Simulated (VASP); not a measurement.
Wanted: the native input for a VASP 6.6.1 run.

- Task: relaxation of cell and atoms
- Functional: PBE
- Potentials or basis: VASP PAW PBE potentials, release 64 (Be, Cd, Te)
- Cutoff: 520 eV
- k mesh: 4 × 4 × 4
- Occupations: gaussian, width 0.05 eV
- Spin: no spin polarisation
- Further INCAR settings: PREC = Normal; LREAL = Auto; ALGO = Fast; EDIFF = 1e-05; ISYM = 0; IBRION = 2; EDIFFG = -0.03; NSW = 110; ISIF = 3

The structure of Be3CdTe4 lies in POSCAR:

```
Be3CdTe4
1.0
   -3.0481436700      2.9175890100      5.9526996900
    2.8332703200     -2.8600967000      5.8151074400
    3.1690267400      2.9809797700     -5.9236560200
Be Cd Te
3 1 4
Direct
    0.2394407200      0.7624460200      0.5108657400
    0.7458188100      0.2043701800      0.4633764500
    0.9778606500      0.0189207000      0.9798183300
    0.5099910000      0.4851544600      0.9949518900
    0.6765244000      0.6353278200      0.5739249000
    0.0846725800      0.0871024600      0.4293717400
    0.3480933400      0.8764662600      0.9584356500
    0.8953302900      0.3575016400      0.9802717000
```

The cell was built by a generator and needn't be a form met in nature.

These files were run (other wordings do the same):

INCAR

```
ALGO = Fast ; EDIFF = 1E-5
EDIFFG = -0.03 ; ENCUT = 520
GGA = PE ; IBRION = 2
ISIF = 3 ; ISMEAR = 0
ISYM = 0 ; KPAR = 2
LASPH = T ; LCHARG = F
LREAL = Auto ; LWAVE = F
NELM = 80 ; NSW = 110
PREC = Normal ; SIGMA = 0.05
```

KPOINTS

```
k-points
0
Gamma
  4 4 4
```

Potentials or basis: VASP PAW PBE potentials, release 64 (Be, Cd, Te).

Launch:

```bash
$ cat potpaw_PBE.64/Be/POTCAR potpaw_PBE.64/Cd/POTCAR potpaw_PBE.64/Te/POTCAR > POTCAR
$ mpirun -np 2 vasp_std > vasp.out
```

Results of the run:

```
Relaxed volume                         : 25.68 Å³/atom
Relaxed cell                           : a = 7.200 Å, b = 7.201 Å, c = 7.204 Å, α = 131.43°, β = 131.44°, γ = 71.15°
Space group after relaxing (to 0.05 Å) : Cm (No. 8)
Energy gained by relaxing              : 86.1 meV/atom
Ionic steps                            : 16
Pressure after relaxing                : 0.0 GPa
Largest force after relaxing           : 0.021 eV/Å
Band gap on the k mesh                 : 2.04 eV, indirect (least direct gap 2.12 eV)
```

Caveat: spin-orbit coupling is left out, which moves the levels of the heavy elements.

It took 4.8 min on 2 MPI ranks on Intel(R) Xeon(R) 6975P-C (Granite Rapids) (shared host), peak memory 0.33 GiB a rank.

Checking the settings:

There is a warning in the output of the VASP run above:

```
You have a (more or less) 'small supercell' and for smaller cells
it is recommended to use the reciprocal-space projection scheme!
The real-space optimization is not efficient for small cells and it
is also less accurate ...
Therefore, set LREAL=.FALSE. in the INCAR file.
```

LREAL = Auto evaluates the projectors on a real-space grid. That approximation is meant to save time in large cells, and LREAL = .FALSE. avoids its error.

The run was repeated with this line in the INCAR, all else as before:

```
LREAL = .FALSE.
```

The warning no longer appears.

|  | first run | second run |
| --- | --- | --- |
| relaxed volume per atom (Å³) | 25.68 | 25.68 |
| relaxed length of the first cell vector (Å) | 7.200 | 7.200 |
| relaxed length of the second cell vector (Å) | 7.201 | 7.201 |
| relaxed length of the third cell vector (Å) | 7.204 | 7.204 |
| gap on the k mesh (eV) | 2.04 | 2.05 |

Here the values hardly move, which could only be known by checking.

Both runs used VASP 6.6.1, the later one in a build with local bug fixes. The second took 11 min on one core of an Intel Xeon 6975P-C, on a shared host.
